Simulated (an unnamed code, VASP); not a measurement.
# Cross-check of AlAs between VASP and the unnamed code

Aim: how closely do two programs agree when they are given the same cell, functional and k mesh? The cell is taken from a series of runs on this material, whose earlier steps may have relaxed, scaled, displaced or heated it; both programs get it as it stands.

Calculated with the unnamed code; plane waves, with VASP 6.6.1 beside it; PBEsol.

**1. Set-up**

Symmetry: F-43m, No. 216, cubic system. The conventional cell has a = 5.661 Å, b = 5.661 Å, c = 5.661 Å, α = 90.00°, β = 90.00°, γ = 90.00°. Al has 4 As at 2.45 Å nearest. Nearest to As lie 4 Al at 2.45 Å. Farther neighbours are not listed.

Structure file:

```cif
data_structure
_symmetry_space_group_name_H-M 'P 1'
_symmetry_Int_Tables_number 1
_cell_length_a 4.0028
_cell_length_b 4.0028
_cell_length_c 4.0028
_cell_angle_alpha 60.000
_cell_angle_beta 60.000
_cell_angle_gamma 60.000
_cell_volume 45.35
loop_
_atom_site_label
_atom_site_type_symbol
_atom_site_fract_x
_atom_site_fract_y
_atom_site_fract_z
_atom_site_occupancy
Al1 Al 0.00000 0.00000 0.00000 1
As2 As 0.75000 0.75000 0.75000 1
```

**2. VASP: zone-centre phonons, PBEsol**

Second derivatives magnify differences that forces hide, and they need a tight electronic threshold.

Lines of VASP's logs that name or quote its potential files are left out.

File INCAR:

```
SYSTEM = AlAs
PREC = Accurate
ENCUT = 500
EDIFF = 1E-08
NELM = 120
ISMEAR = 0
SIGMA = 0.01
LREAL = .FALSE.
ALGO = Normal
GGA = PS
NBANDS = 10
LORBIT = 11
LWAVE = .FALSE.
LCHARG = .FALSE.
ISIF = 2
IBRION = 8
LEPSILON = .TRUE.
LASPH = .TRUE.
GGA_COMPAT = .FALSE.
EFERMI = MIDGAP
KPAR = 2
```

File POSCAR:

```
AlAs
1.0
    0.0000000000      2.8304000000      2.8304000000
    2.8304000000      0.0000000000      2.8304000000
    2.8304000000      2.8304000000      0.0000000000
Al As
1 1
Direct
    0.0000000000      0.0000000000      0.0000000000
    0.7500000000      0.7500000000      0.7500000000
```

File KPOINTS:

```
Automatic mesh
0
Gamma
8 8 8
0 0 0
```

PAW data sets: Al and As (PBE family, release 64).

Started as:

```sh
$ mpirun -np 2 vasp_std
```

Numbers of over 12 decimals in the logs are rounded to 6 here.

What it wrote:

```text
[banner, memory and clock lines left out]
running    2 mpi-ranks, on    1 nodes
 distrk:  each k-point on    1 cores,    2 groups
 distr:  one band on    1 cores,    1 groups

 POSCAR found type information on POSCAR AlAs
 POSCAR found :  2 types and       2 ions
|                                                                             |
|               ----> ADVICE to this user running VASP <----                  |
|                                                                             |
|     You enforced a specific xc type in the INCAR file but a different       |
|     [... a line on the potential file left out ...]
|     I HOPE YOU KNOW WHAT YOU ARE DOING!                                     |
|                                                                             |

 LDA part: xc-table for (Slater+PW92), standard interpolation
 POSCAR, INCAR and KPOINTS ok, starting setup
 FFT: planning ... GRIDC
 FFT: planning ... GRID_SOFT
 FFT: planning ... GRID
 WAVECAR not read
 entering main loop
       N       E                     dE             d eps       ncg     rms          rms(c)
DAV:   1     0.128046884151E+02    0.12805E+02   -0.28631E+03   580   0.580E+02
DAV:   2    -0.938436368967E+01   -0.22189E+02   -0.21405E+02   764   0.882E+01
DAV:   3    -0.103248831095E+02   -0.94052E+00   -0.93895E+00   728   0.191E+01
DAV:   4    -0.103316212506E+02   -0.67381E-02   -0.67377E-02   674   0.189E+00
DAV:   5    -0.103317347054E+02   -0.11345E-03   -0.11345E-03   688   0.237E-01    0.327E+00
DAV:   6    -0.101124249426E+02    0.21931E+00   -0.36313E-01   622   0.232E+00    0.187E+00
DAV:   7    -0.100652163936E+02    0.47209E-01   -0.17837E-01   702   0.174E+00    0.652E-01
DAV:   8    -0.100634657525E+02    0.17506E-02   -0.11063E-02   624   0.528E-01    0.908E-02
DAV:   9    -0.100634930369E+02   -0.27284E-04   -0.47577E-04   646   0.129E-01    0.463E-02
DAV:  10    -0.100635399914E+02   -0.46955E-04   -0.60578E-05   660   0.459E-02    0.573E-03
DAV:  11    -0.100635414548E+02   -0.14633E-05   -0.49895E-06   716   0.114E-02    0.526E-03
DAV:  12    -0.100635413575E+02    0.97255E-07   -0.17240E-06   638   0.584E-03    0.321E-03
DAV:  13    -0.100635413655E+02   -0.79452E-08   -0.17578E-07   646   0.201E-03    0.118E-03
DAV:  14    -0.100635413750E+02   -0.94871E-08   -0.36476E-08   632   0.875E-04
   1 F= -.10063541E+02 E0= -.10063541E+02  d E =0.000000E+00
 Linear response reoptimize wavefunctions to high precision
DAV:   1    -0.100635413717E+02    0.32688E-08   -0.54555E-10   456   0.167E-04
DAV:   2    -0.100635413717E+02    0.51159E-12   -0.30742E-11   340   0.447E-05
 Linear response G [H, r] |phi>, progress :
  Direction:   1
       N       E                     dE             d eps       ncg     rms
RMM:   1    -0.465436249540E+02   -0.46544E+02    0.19234E+01  1466   0.448E+01
RMM:   2    -0.366514256299E+02    0.98922E+01   -0.38356E+00   950   0.116E+01
RMM:   3    -0.366428947969E+02    0.85308E-02   -0.79246E-02   963   0.159E+00
RMM:   4    -0.366417774081E+02    0.11174E-02   -0.27193E-03  1022   0.264E-01
RMM:   5    -0.366416689448E+02    0.10846E-03   -0.11159E-04  1008   0.522E-02
RMM:   6    -0.366416644204E+02    0.45243E-05   -0.26773E-06  1052   0.116E-02
RMM:   7    -0.366416642450E+02    0.17545E-06    0.44069E-06  1042   0.276E-03
RMM:   8    -0.366416633737E+02    0.87130E-06    0.24158E-05  1091   0.789E-04
RMM:   9    -0.366416642646E+02   -0.89089E-06    0.28710E-05   971   0.318E-04
RMM:  10    -0.366416644385E+02   -0.17394E-06    0.25573E-06   755   0.209E-04
RMM:  11    -0.366416644625E+02   -0.24023E-07   -0.12897E-06   613   0.191E-04
RMM:  12    -0.366416642857E+02    0.17679E-06   -0.98331E-06   541   0.190E-04
RMM:  13    -0.366416645015E+02   -0.21577E-06   -0.54528E-06   461   0.189E-04
RMM:  14    -0.366416644010E+02    0.10054E-06   -0.55254E-06   403   0.186E-04
 Linear response G [H, r] |phi>, progress :
  Direction:   2
       N       E                     dE             d eps       ncg     rms
RMM:   1    -0.469428355843E+02   -0.46943E+02   -0.17563E+01  1456   0.434E+01
RMM:   2    -0.379404550515E+02    0.90024E+01   -0.31342E+00   949   0.107E+01
RMM:   3    -0.379389430021E+02    0.15120E-02   -0.67371E-02   972   0.145E+00
RMM:   4    -0.379377573291E+02    0.11857E-02   -0.24980E-03  1026   0.244E-01
RMM:   5    -0.379376487375E+02    0.10859E-03   -0.10315E-04  1016   0.486E-02
RMM:   6    -0.379376442996E+02    0.44379E-05   -0.42671E-06  1049   0.107E-02
RMM:   7    -0.379376442772E+02    0.22459E-07   -0.58803E-06  1045   0.251E-03
RMM:   8    -0.379376437469E+02    0.53026E-06   -0.37644E-05  1092   0.705E-04
RMM:   9    -0.379376441033E+02   -0.35642E-06    0.60117E-06   957   0.287E-04
RMM:  10    -0.379376444055E+02   -0.30213E-06   -0.29101E-06   745   0.192E-04
RMM:  11    -0.379376443725E+02    0.32985E-07    0.11537E-05   612   0.176E-04
[...]
RMM:   6    -0.230159471371E+02   -0.94788E-06   -0.27741E-06  1044   0.108E-02
RMM:   7    -0.230159471935E+02   -0.56365E-07    0.17687E-06  1048   0.261E-03
RMM:   8    -0.230159472056E+02   -0.12109E-07   -0.28868E-07  1018   0.764E-04
RMM:   9    -0.230159471990E+02    0.65616E-08   -0.58906E-06   924   0.290E-04
RMM:  10    -0.230159471689E+02    0.30107E-07   -0.49087E-06   769   0.177E-04
[...]
RMM:   2    -0.121389981594E+01   -0.30617E-01   -0.13542E-02  3097   0.579E-01    0.148E+00
RMM:   3    -0.116647019298E+01    0.47430E-01   -0.35069E-02  3084   0.836E-01    0.828E-01
RMM:   4    -0.120915172109E+01   -0.42682E-01   -0.36348E-02  3095   0.900E-01    0.158E-01
RMM:   5    -0.122652118810E+01   -0.17369E-01   -0.10409E-03  3139   0.201E-01    0.215E-02
RMM:   6    -0.122702744699E+01   -0.50626E-03   -0.28404E-05  3235   0.297E-02    0.128E-02
RMM:   7    -0.122767182529E+01   -0.64438E-03   -0.67118E-06  3170   0.169E-02    0.111E-03
RMM:   8    -0.122768325031E+01   -0.11425E-04   -0.32052E-07  3357   0.202E-03    0.398E-04
RMM:   9    -0.122767926249E+01    0.39878E-05   -0.36722E-08  3259   0.824E-04    0.904E-05
RMM:  10    -0.122768275961E+01   -0.34971E-05   -0.81298E-08  3126   0.146E-04    0.395E-05
RMM:  11    -0.122768162095E+01    0.11387E-05   -0.44989E-08  2216   0.484E-05    0.246E-06
 change of polarisation eV/A/(eV/A) component  1 :     2.260     0.751     0.377
 dielectric tensor                  component  1 :    10.017     2.998     1.506
 Linear response to external field, progress :
  Direction:   2
       N       E                     dE             d eps       ncg     rms          rms(c)
RMM:   1    -0.118366796569E+01   -0.11837E+01   -0.51626E+00  4294   0.321E+00
RMM:   2    -0.121389895962E+01   -0.30231E-01   -0.13550E-02  3097   0.579E-01    0.148E+00
RMM:   3    -0.116647077140E+01    0.47428E-01   -0.35068E-02  3084   0.836E-01    0.828E-01
RMM:   4    -0.120915289371E+01   -0.42682E-01   -0.36350E-02  3095   0.900E-01    0.158E-01
RMM:   5    -0.122652166325E+01   -0.17369E-01   -0.10410E-03  3139   0.201E-01    0.215E-02
RMM:   6    -0.122702786947E+01   -0.50621E-03   -0.28442E-05  3234   0.297E-02    0.128E-02
RMM:   7    -0.122767227122E+01   -0.64440E-03   -0.66948E-06  3169   0.169E-02    0.111E-03
RMM:   8    -0.122768370057E+01   -0.11429E-04   -0.32981E-07  3348   0.202E-03    0.398E-04
RMM:   9    -0.122767971616E+01    0.39844E-05   -0.87613E-08  3272   0.824E-04    0.906E-05
RMM:  10    -0.122768321318E+01   -0.34970E-05   -0.24059E-07  3116   0.146E-04    0.395E-05
RMM:  11    -0.122768210481E+01    0.11084E-05   -0.41038E-08  2187   0.480E-05    0.348E-06
 change of polarisation eV/A/(eV/A) component  2 :     0.723     2.260     0.363
 dielectric tensor                  component  2 :     2.886    10.017     1.449
 Linear response to external field, progress :
  Direction:   3
       N       E                     dE             d eps       ncg     rms          rms(c)
RMM:   1    -0.118473447372E+01   -0.11847E+01   -0.51733E+00  4289   0.321E+00
RMM:   2    -0.121390296333E+01   -0.29168E-01   -0.13462E-02  3098   0.578E-01    0.148E+00
RMM:   3    -0.116647342927E+01    0.47430E-01   -0.35000E-02  3084   0.836E-01    0.828E-01
RMM:   4    -0.120915828086E+01   -0.42685E-01   -0.36313E-02  3095   0.900E-01    0.158E-01
RMM:   5    -0.122651900064E+01   -0.17361E-01   -0.10412E-03  3139   0.201E-01    0.215E-02
RMM:   6    -0.122702870079E+01   -0.50970E-03   -0.28614E-05  3233   0.297E-02    0.129E-02
RMM:   7    -0.122767219597E+01   -0.64350E-03   -0.67024E-06  3171   0.169E-02    0.110E-03
RMM:   8    -0.122768366546E+01   -0.11469E-04   -0.32328E-07  3351   0.202E-03    0.398E-04
RMM:   9    -0.122767970942E+01    0.39560E-05   -0.71990E-08  3253   0.823E-04    0.910E-05
RMM:  10    -0.122768320897E+01   -0.34996E-05   -0.21408E-07  3116   0.147E-04    0.394E-05
RMM:  11    -0.122768210330E+01    0.11057E-05    0.58623E-08  2205   0.482E-05    0.347E-06
 change of polarisation eV/A/(eV/A) component  3 :     0.577     0.552     2.260
 dielectric tensor                  component  3 :     2.301     2.202    10.017
 Linear response DOF=           2
 Linear response progress:
  Degree of freedom:   1/  2
       N       E                     dE             d eps       ncg     rms          rms(c)
RMM:   1    -0.701281573438E-02   -0.70128E-02    0.12859E-03  4498   0.537E-01
RMM:   2    -0.597019915153E-02    0.10426E-02   -0.62380E-04  2955   0.134E-01    0.479E-02
RMM:   3    -0.589338486504E-02    0.76814E-04   -0.22277E-05  3129   0.274E-02    0.296E-02
RMM:   4    -0.585184630276E-02    0.41539E-04   -0.35444E-05  3031   0.227E-02    0.215E-03
RMM:   5    -0.584112948003E-02    0.10717E-04   -0.27047E-06  3206   0.308E-03    0.803E-04
RMM:   6    -0.583694524216E-02    0.41842E-05   -0.68800E-07  3188   0.120E-03    0.260E-04
RMM:   7    -0.583646218202E-02    0.48306E-06   -0.34474E-07  3216   0.329E-04    0.612E-05
RMM:   8    -0.583640688579E-02    0.55296E-07   -0.42659E-08  3272   0.673E-05    0.245E-05
RMM:   9    -0.583640575521E-02    0.11306E-08   -0.11431E-08  3304   0.255E-05    0.401E-06
 first order change of Fermi-energy   0.92002E+00
 force on displaced ion       1 direction 1 :  -9.348   0.000   0.000
 Born effective charge ion    1 direction 1 :   2.113   0.000   0.000
 Linear response progress:
  Degree of freedom:   2/  2
       N       E                     dE             d eps       ncg     rms          rms(c)
RMM:   1    -0.448087118071E-01   -0.44809E-01    0.87113E-02  4249   0.116E+00
RMM:   2    -0.450242215311E-01   -0.21551E-03   -0.10131E-03  3018   0.191E-01    0.862E-02
RMM:   3    -0.451916284994E-01   -0.16741E-03   -0.11177E-04  3124   0.420E-02    0.492E-02
RMM:   4    -0.456038688830E-01   -0.41224E-03   -0.90902E-05  3079   0.384E-02    0.615E-03
RMM:   5    -0.455939517833E-01    0.99171E-05   -0.65879E-06  3212   0.746E-03    0.211E-03
RMM:   6    -0.455879782987E-01    0.59735E-05    0.28491E-07  3302   0.105E-03    0.127E-03
RMM:   7    -0.455846283201E-01    0.33500E-05    0.22324E-07  3245   0.534E-04    0.160E-04
RMM:   8    -0.455844118138E-01    0.21651E-06    0.29020E-07  3340   0.123E-04    0.322E-05
RMM:   9    -0.455844740192E-01   -0.62205E-07    0.38131E-07  3333   0.402E-05    0.578E-06
RMM:  10    -0.455844846713E-01   -0.10652E-07    0.37985E-07  3493   0.125E-05    0.360E-06
RMM:  11    -0.455844926263E-01   -0.79550E-08    0.34444E-07  3138   0.919E-06    0.109E-06
RMM:  12    -0.455844952292E-01   -0.26029E-08    0.32845E-07  2329   0.797E-06    0.234E-07
RMM:  13    -0.455844963147E-01   -0.10854E-08    0.31900E-07  1596   0.784E-06    0.477E-08
 first order change of Fermi-energy  -0.91970E+00
 force on displaced ion       2 direction 1 :  -9.345  -0.000  -0.000
 Born effective charge ion    2 direction 1 :  -2.206   0.000   0.000
 Born effective charges drift removed
 Linear response finished
```

OUTCAR, selected parts (step 2):

```text
ion  position               nearest neighbor table
   1  0.000  0.000  0.000-   2 2.45   2 2.45   2 2.45   2 2.45
   2  0.750  0.750  0.750-   1 2.45   1 2.45   1 2.45   1 2.45

  LATTYP: Found a face centered cubic cell.
 ALAT       =     5.6608000000

 Subroutine GETGRP returns: Found 24 space group operations
 (whereof 24 operations were pure point group operations)

The static configuration has the point symmetry T_d .

 Found     29 irreducible k-points:

   k-points           NKPTS =     29   k-points in BZ     NKDIM =     29   number of bands    NBANDS=     10

   dimension x,y,z NGX =    30 NGY =   30 NGZ =   30
   dimension x,y,z NGXF=    60 NGYF=   60 NGZF=   60

   ENCUT  =  500.0 eV  36.75 Ry    6.06 a.u.   7.30  7.30  7.30*2*pi/ulx,y,z

   NELECT =       8.0000    total number of electrons

 k-points in reciprocal lattice and weights: Automatic mesh
   0.00000000  0.00000000  0.00000000       0.002
   0.12500000  0.00000000  0.00000000       0.016
   0.25000000  0.00000000  0.00000000       0.016
   0.37500000  0.00000000  0.00000000       0.016
   0.50000000  0.00000000  0.00000000       0.008
   0.12500000  0.12500000  0.00000000       0.012
   0.25000000  0.12500000  0.00000000       0.047
   0.37500000  0.12500000  0.00000000       0.047
   0.50000000  0.12500000  0.00000000       0.047
[...]
-0.37500000  0.50000000  0.12500000       0.023
  -0.25000000  0.50000000  0.25000000       0.012

 average (electrostatic) potential at core
       1 -75.9414       2 -49.4160

  Total        0.2322713      0.2322713      0.2322713     -0.0000000      0.0000000      0.0000000
  in kB        8.2060222      8.2060222      8.2060222     -0.0000000      0.0000000      0.0000000
  external PRESSURE =       8.2060222 kB  Pullay stress =       0.0000000 kB

  energy-cutoff  :      500.00
  volume of cell :       45.35
      direct lattice vectors                 reciprocal lattice vectors
     0.000000000  2.830400000  2.830400000    -0.176653477  0.176653477  0.176653477
     2.830400000  0.000000000  2.830400000     0.176653477 -0.176653477  0.176653477
     2.830400000  2.830400000  0.000000000     0.176653477  0.176653477 -0.176653477

 POSITION                                       TOTAL-FORCE (eV/Angst)
 -----------------------------------------------------------------------------------
      0.00000      0.00000      0.00000         0.000000     -0.000000     -0.000000
      4.24560      4.24560      4.24560        -0.000000      0.000000      0.000000
 -----------------------------------------------------------------------------------
    total drift:                               -0.000000     -0.000000     -0.000000

 MACROSCOPIC STATIC DIELECTRIC TENSOR (including local field effects in DFT)
 ------------------------------------------------------
          10.017411     0.000000     0.000000
           0.000000    10.017411     0.000000
           0.000000    -0.000000    10.017411
 ------------------------------------------------------

 PIEZOELECTRIC TENSOR (including local field effects)  for field in x, y, z        (C/m^2)
          XX          YY          ZZ          XY          YZ          ZX
  --------------------------------------------------------------------------------
  x     0.00000    -0.00000     0.00000     0.00000     0.67202    -0.00000
  y     0.00000     0.00000    -0.00000    -0.00000     0.00000     0.67202
  z    -0.00000     0.00000     0.00000     0.67202     0.00000    -0.00000

 BORN EFFECTIVE CHARGES (including local field effects) (in |e|, cummulative output)
 ---------------------------------------------------------------------------------
 ion    1
    1     2.16202     0.00000     0.00000
    2     0.00000     2.16202     0.00000
    3     0.00000     0.00000     2.16202
 ion    2
    1    -2.16202    -0.00000    -0.00000
    2    -0.00000    -2.16202    -0.00000
    3    -0.00000    -0.00000    -2.16202

 Eigenvectors and eigenvalues of the dynamical matrix
 ----------------------------------------------------

   1 f  =   10.731296 THz    67.426720 2PiTHz  357.957498 cm-1    44.381053 meV
             X         Y         Z           dx          dy          dz
      0.000000  0.000000  0.000000     0.000000    0.857494    0.000000
      4.245600  4.245600  4.245600     0.000000   -0.514495    0.000000

   2 f  =   10.731296 THz    67.426720 2PiTHz  357.957498 cm-1    44.381053 meV
             X         Y         Z           dx          dy          dz
      0.000000  0.000000  0.000000     0.857494    0.000000    0.000000
      4.245600  4.245600  4.245600    -0.514495    0.000000    0.000000

   3 f  =   10.731296 THz    67.426720 2PiTHz  357.957498 cm-1    44.381053 meV
             X         Y         Z           dx          dy          dz
      0.000000  0.000000  0.000000     0.000000    0.000000    0.857494
      4.245600  4.245600  4.245600     0.000000    0.000000   -0.514495

   4 f/i=    0.000810 THz     0.005092 2PiTHz    0.027031 cm-1     0.003351 meV
             X         Y         Z           dx          dy          dz
      0.000000  0.000000  0.000000    -0.514495    0.000000    0.000000
      4.245600  4.245600  4.245600    -0.857494    0.000000    0.000000

   5 f/i=    0.000810 THz     0.005092 2PiTHz    0.027031 cm-1     0.003351 meV
             X         Y         Z           dx          dy          dz
      0.000000  0.000000  0.000000     0.000000   -0.514495    0.000000
      4.245600  4.245600  4.245600     0.000000   -0.857494    0.000000

   6 f/i=    0.000810 THz     0.005092 2PiTHz    0.027031 cm-1     0.003351 meV
             X         Y         Z           dx          dy          dz
      0.000000  0.000000  0.000000     0.000000    0.000000   -0.514495
      4.245600  4.245600  4.245600     0.000000    0.000000   -0.857494

 MACROSCOPIC STATIC DIELECTRIC TENSOR IONIC CONTRIBUTION
 ------------------------------------------------------
           1.995549     0.000000     0.000000
           0.000000     1.995549     0.000000
           0.000000     0.000000     1.995549
 ------------------------------------------------------

 ELASTIC MODULI CONTR FROM IONIC RELAXATION (kBar)
 Direction    XX          YY          ZZ          XY          YZ          ZX
 --------------------------------------------------------------------------------
 XX          -0.0000      0.0000      0.0000      0.0000      0.0000      0.0000
 YY           0.0000     -0.0000      0.0000      0.0000      0.0000      0.0000
 ZZ           0.0000      0.0000     -0.0000      0.0000      0.0000      0.0000
 XY           0.0000      0.0000      0.0000   -245.8320      0.0000      0.0000
 YZ           0.0000      0.0000      0.0000      0.0000   -245.8320      0.0000
 ZX           0.0000      0.0000      0.0000      0.0000      0.0000   -245.8320
 --------------------------------------------------------------------------------

 PIEZOELECTRIC TENSOR IONIC CONTR  for field in x, y, z        (C/m^2)
          XX          YY          ZZ          XY          YZ          ZX
  --------------------------------------------------------------------------------
  x     0.00000     0.00000     0.00000    -0.00000    -0.65906    -0.00000
  y     0.00000     0.00000     0.00000    -0.00000    -0.00000    -0.65906
  z     0.00000     0.00000     0.00000    -0.65906    -0.00000    -0.00000
```

**Going back: too coarse a k mesh for the dielectric tensor**

The dielectric tensor of VASP's phonon run in step 2 comes from a 8×8×8 mesh. It converges far more slowly with the k mesh than the energy does, because the transitions with the least energy weigh most and often lie in a small part of the zone. VASP doesn't warn of that, so only denser meshes can show it.

The rerun has a denser mesh (without the modes, to save time). Changes to INCAR:

```diff
-IBRION = 8
-KPAR = 2
+KPAR = 8
```

KPOINTS:

```
Automatic mesh
0
Gamma
16 16 16
0 0 0
```

KPAR shares the k points among the ranks. The runs side by side:

| run | k mesh | ε∞ xx | Born charge xx of the first Al (e) | Born charge xx of the first As (e) |
| --- | --- | --- | --- | --- |
| first run | 8×8×8 | 10.017 | 2.162 | -2.162 |
| the same again | 8×8×8 | 10.017 | 2.162 | -2.162 |
| test | 12×12×12 | 9.527 | 2.135 | -2.135 |
| rerun | 16×16×16 | 9.479 | 2.133 | -2.133 |

The last step of the series changes these results by at most 0.049 in ε∞ and 0.002 e, which is about how well the rerun is converged in this setting. The first run was on 2 MPI ranks of Intel Xeon Platinum 8259CL at 2.50GHz (Skylake/Cascade Lake), shared host. The new runs used another build of VASP 6.6.1, on 8 MPI ranks of AMD EPYC (Zen 3) in a virtual machine, shared host.

ε∞ xx goes from 10.017 to 9.479 (-5.4 %). The new values replace the first ones. The other numbers above are still those of the first settings.

(Part 1 of 2 ends here.)

[Lines on the potential files, build, host, timing and source positions are cut from VASP's logs without a mark.]

[Logs are printed without paths, hosts, clocks, repeated set-up lines and the standing remarks that a program may print on its own settings, such as how far it seeks lower states.]

[Hosts, paths, dates, database ids (printed as entryN), source tags and the programs' standing remarks are cut or masked in the printed files.]

[VASP runs that did not converge can be left out without a line of their own.]
